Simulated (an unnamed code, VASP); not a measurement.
## TaO2 in two plane-wave programs

One calculation is typed for both programs; each brings its own data sets. How far apart do they land? The cell is taken from a series of runs on this material, whose earlier steps may have relaxed, scaled, displaced or heated it; both programs get it as it stands.

Main program and level: unnamed code; plane waves, with VASP 6.6.1 beside it; PBE.

## (1) Set-up

The cell holds 3 atoms: 1 Ta and 2 O. Its edges and angles: a = 3.043 Å, b = 3.043 Å, c = 28.308 Å, α = 90.0°, β = 90.0°, γ = 120.0°. Vacuum lies along c.

## (2) the unnamed code: zone-centre phonons, PBE

The unnamed code runs on its default PAW (the set named soft_2) files.

Second derivatives magnify differences that forces hide, and they need a tight electronic threshold.

File input.yaml:

```yaml
crystal:
  lattice:
    - [3.0429277057, 0.0, 0.0]
    - [-1.5214638529, 2.635252695, 0.0]
    - [0.0, 0.0, 28.308]
  atoms:
    - { symbol: Ta, position: [0.0, 0.0, 0.3532570298] }
    - { symbol: O, position: [0.3333333333, 0.6666666667, 0.392836811] }
    - { symbol: O, position: [0.6666666667, 0.3333333333, 0.3136772486] }
  periodic: [true, true, false]
kpoints:
  mp_grid: { grid: [18, 18, 1] }
hamiltonian:
  xc: pbe
scf:
  occupations: { method: methfessel_paxton, width: 0.15 }
output:
  eigenvalues: true
phonons:
  method: dfpt
```

Command:

```bash
> dft run input.yaml --threads 8 --pin off --max-ram 14336MiB --backend cpu --events-out ev --progress --plain --runs-dir out
```

Numbers of over 12 decimals in the logs are rounded to 6 here.

What it wrote:

```text
Warning: crystal.symmetry: narrowed to the stabiliser of the run's FFT grids — unitary ops 12 → 6. A phonons.method: dfpt run fills in the rows of the dynamical matrix that it does not solve by its symmetry operations, which is exact only for operations that map its FFT grids onto themselves: filled in by any other, the frequencies could depend on the order in which like atoms are typed, or, by more than the grids' own error, on where the crystal sits among the grids' points. Excluded: 6 operations. The run can therefore solve more perturbations, solve them on more k-points, or both, and cost more. [rest of the remark cut]
Engine: dft, aarch64-unknown-linux-gnu
Pseudopotentials: kind: paw
Pseudopotential: Ta, paw, valence charge 13, recommended cutoff 420 eV (normal), Ta.paw
Pseudopotential: O, paw, valence charge 6, recommended cutoff 420 eV (normal), O.paw
Functional definition: PBE
  parameter kappa = 0.804
  parameter beta = 0.066725
  exchange = pbe_x(kappa = kappa, mu = beta*pi^2/3)
  correlation = pbe_c(beta = beta)
Crystal: 3 atoms, lattice volume = 226.999 Å³
Basis set: ecut = 420 eV, 4403 PW (Γ), exchange–correlation on 48×48×384 points (8 copies of the dense FFT grid, shifted against one another)
Bands: 17, of which v1, the nominal top of the filled ones, is band 13 counted from 1 (12 counted from 0)
Symmetry: 12 space group operations
k-points: 91 of 324 (irreducible under 2 space group operations, time reversal used)
Non-local potential: Ta, projectors of the file, l = 0: 3, l = 1: 2, l = 2: 2, l = 3: 1
Non-local potential: O, projectors of the file, l = 0: 2, l = 1: 2, l = 2: 1
PAW form: soft (Blöchl's): semilocal exchange-correlation on the pseudo side does not see the compensation charge
PAW one-centre angular grid: Ta, 590 points (default); XC on 64 Gauss nodes
PAW one-centre angular grid: O, 110 points (default); XC on 64 Gauss nodes
Initial density: superposition of atomic densities (neutral atoms: chi_scale 0, normalization atom), corrected by the library's trained network
Initial wavefunctions: pseudopotential atomic-orbital guess
Functional: x = pbe(κ = 0.804, μ = 0.219515), c = pbe(β = 0.066725)
SCF iter   1: F=—  HF=-11069.082569 eV  |F-HF|=—  |Δ(HF+E_count)|=         —  Δρ=2.93e-3  dr2=1.35e-2  ethr=1.77e-3  ⟨swp⟩=11.7  Hψ=13312  notcnv=0
preconditioner: auto → LDOS  [metal: Δε(μ)=0.052 eV  Ē_g=11.991 eV  σ=0.150 eV  W_gap=0.28  n_scr=16 (ndim 8)  ℏωp=10.2 eV  f_vac=0.815  D(μ)=2.52/eV (n_scr^D=12)  β→1.0]
SCF iter   2: F=—  HF=-11069.083617 eV  |F-HF|=—  |Δ(HF+E_count)|=   1.05e-3  S|Δr|=    0.00e0  Δρ=1.27e-3  dr2=2.09e-3  ethr=5.41e-5  ⟨swp⟩=3.4  Hψ=4283  notcnv=0
SCF iter   3: F=—  HF=-11069.083254 eV  |F-HF|=—  |Δ(HF+E_count)|=   3.63e-4  S|Δr|=    0.00e0  Δρ=3.41e-4  dr2=2.60e-4  ethr=8.38e-6  ⟨swp⟩=3.3  Hψ=3145  notcnv=0
SCF iter   4: F=—  HF=-11069.083283 eV  |F-HF|=—  |Δ(HF+E_count)|=   2.91e-5  S|Δr|=    0.00e0  Δρ=9.89e-5  dr2=2.68e-5  ethr=1.04e-6  ⟨swp⟩=3.1  Hψ=2970  notcnv=0  defer=1
SCF iter   5: F=—  HF=-11069.083283 eV  |F-HF|=—  |Δ(HF+E_count)|=   2.45e-7  S|Δr|=    0.00e0  Δρ=2.32e-5  dr2=1.17e-6  ethr=1.07e-7  ⟨swp⟩=3.4  Hψ=3124  notcnv=0  defer=1
SCF iter   6: F=—  HF=-11069.083375 eV  |F-HF|=—  |Δ(HF+E_count)|=   9.24e-5  S|Δr|=    0.00e0  Δρ=3.84e-6  dr2=3.34e-8  ethr=4.68e-9  ⟨swp⟩=3.6  Hψ=3503  notcnv=0  defer=1
SCF iter   7: F=—  HF=-11069.083375 eV  |F-HF|=—  |Δ(HF+E_count)|=   2.05e-7  S|Δr|=    0.00e0  Δρ=4.74e-7  dr2=3.38e-10  ethr=1.33e-10  ⟨swp⟩=3.7  Hψ=3590  notcnv=0  defer=1
SCF iter   8: F=—  HF=-11069.083375 eV  |F-HF|=—  |Δ(HF+E_count)|=   1.57e-8  S|Δr|=    0.00e0  Δρ=8.43e-8  dr2=1.46e-11  ethr=1.35e-12  ⟨swp⟩=4.0  Hψ=3983  notcnv=0  defer=1
SCF iter   9: F=-11069.083375 eV  HF=-11069.083375 eV  |F-HF|=2.18e-11  |Δ(HF+E_count)|=  3.42e-10  S|Δr|=    0.00e0  Δρ=1.20e-8  dr2=2.98e-13  ethr=1.00e-12  ⟨swp⟩=15.7  Hψ=13023  notcnv=0
SCF 1 converged in 9 iterations: F = -11069.083375 eV  dr2 = 2.98e-13
  greatest PAW one-centre occupation: 0.999 electrons in one spin orbital (limit 2), on the Ta atom at site 0 (counted from 0), in its partial waves of l = 0
DFPT response loops at Γ: preconditioner auto → none (partly filled bands, converged f_vac=0.814); β = 0.50; Broyden in place of MSR1
SCF converged after 9 iterations
Stability not checked: this state was not tested for a lower state beside it, because cold or Methfessel-Paxton smearing, or corrected tetrahedra, fill the levels in a way that the test cannot read (fill_not_monotonic; see scf.lower_state_search)
Free energy (F): -11069.083375 eV
Harris-Foulkes:  -11069.083375 eV  (|F-HF|=2.18e-11)
Internal energy: -11069.080782 eV  (E = F + TS)
E sigma→0 (E₀):  -11069.082727 eV
Entropy (-TS):   -0.002593 eV (-0.864 meV/atom)
Fermi energy:    -5.067217 eV
--- Per-component energies (eV) ---
  E_band       = -638.561344
  E_kinetic    = 714.748390
  E_local      = -43806.004742  (includes V_loc(G=0)·N_el)
  E_nonlocal   = 109.718891
  E_hartree    = 21459.112994
  E_xc         = -365.368560
  E_vxc        = -391.412613  (∫ρ·V_xc dr)
  E_paw        = -8712.350311  (= ΣΔE_a)
  E_vpaw       = -183.842309  (= ΣTr[D̂ρ^β])
  E_aug_tail   = 0.005102  (compensation charges beyond the density's cutoff)
  E_ewald      = 19531.057455
  E_smearing   = -0.002593  (= −TS)
  E_closure    = 0.000000  (closes the sum)
  Σ components = -11069.083375   (vs F -11069.083375, Δ=0.00e0)
--- Band table (eV; the first three rows and the last of 91) ---
  k-point 0: bands = [... 9 lower, -9.6291, -9.1417, -9.1417, -4.9293, -4.9293, -3.4390, -2.3279, -0.4677]
  k-point 1: bands = [... 9 lower, -9.5638, -9.3147, -9.2039, -4.9448, -4.8388, -3.4278, -2.1924, -0.5541]
  k-point 2: bands = [... 9 lower, -9.7939, -9.3772, -9.3641, -5.0048, -4.5921, -3.4012, -1.8225, -0.7561]
  k-point 90: bands = [... 9 lower, -10.8093, -10.4619, -9.5477, -4.5792, -4.0568, -2.5585, 0.1500, 0.5133]
--- Phonons (Γ-DFPT): 6 representative perturbations + reference, on 91 of 324 k-points (Σ response iterations 31) ---
  ASR residual: 3.992e-5 → 0.000e0 eV/Å²; symmetrization residual: 1.085e-5 eV/Å²
  The last average, over the group as it would stand without the narrowing to the FFT grids, took up to 1.063e-6 eV/Å² of the zone centre's force constants
  ASR residual per site (eV/Å²): 3.99e-5 5.81e-6 7.56e-6
  Γ frequencies (cm⁻¹): 0.00 0.00 0.00 313.19 313.19 316.36 316.36 568.31 593.73
  non-analytic LO–TO correction: not included (Born effective charges unavailable; polar crystals: no LO–TO splitting at Γ)
```

Wall time 33 s (8 threads of Arm Neoverse V2, shared host).

[end of part 1 of 2]

[Lines on the potential files, build, host, timing and source positions are cut from VASP's logs without a mark.]

[Logs are printed without paths, hosts, clocks, repeated set-up lines and the standing remarks that a program may print on its own settings, such as how far it seeks lower states.]

[Hosts, paths, dates, database ids (printed as entryN), source tags and the programs' standing remarks are cut or masked in the printed files.]

[VASP runs that did not converge can be left out without a line of their own.]
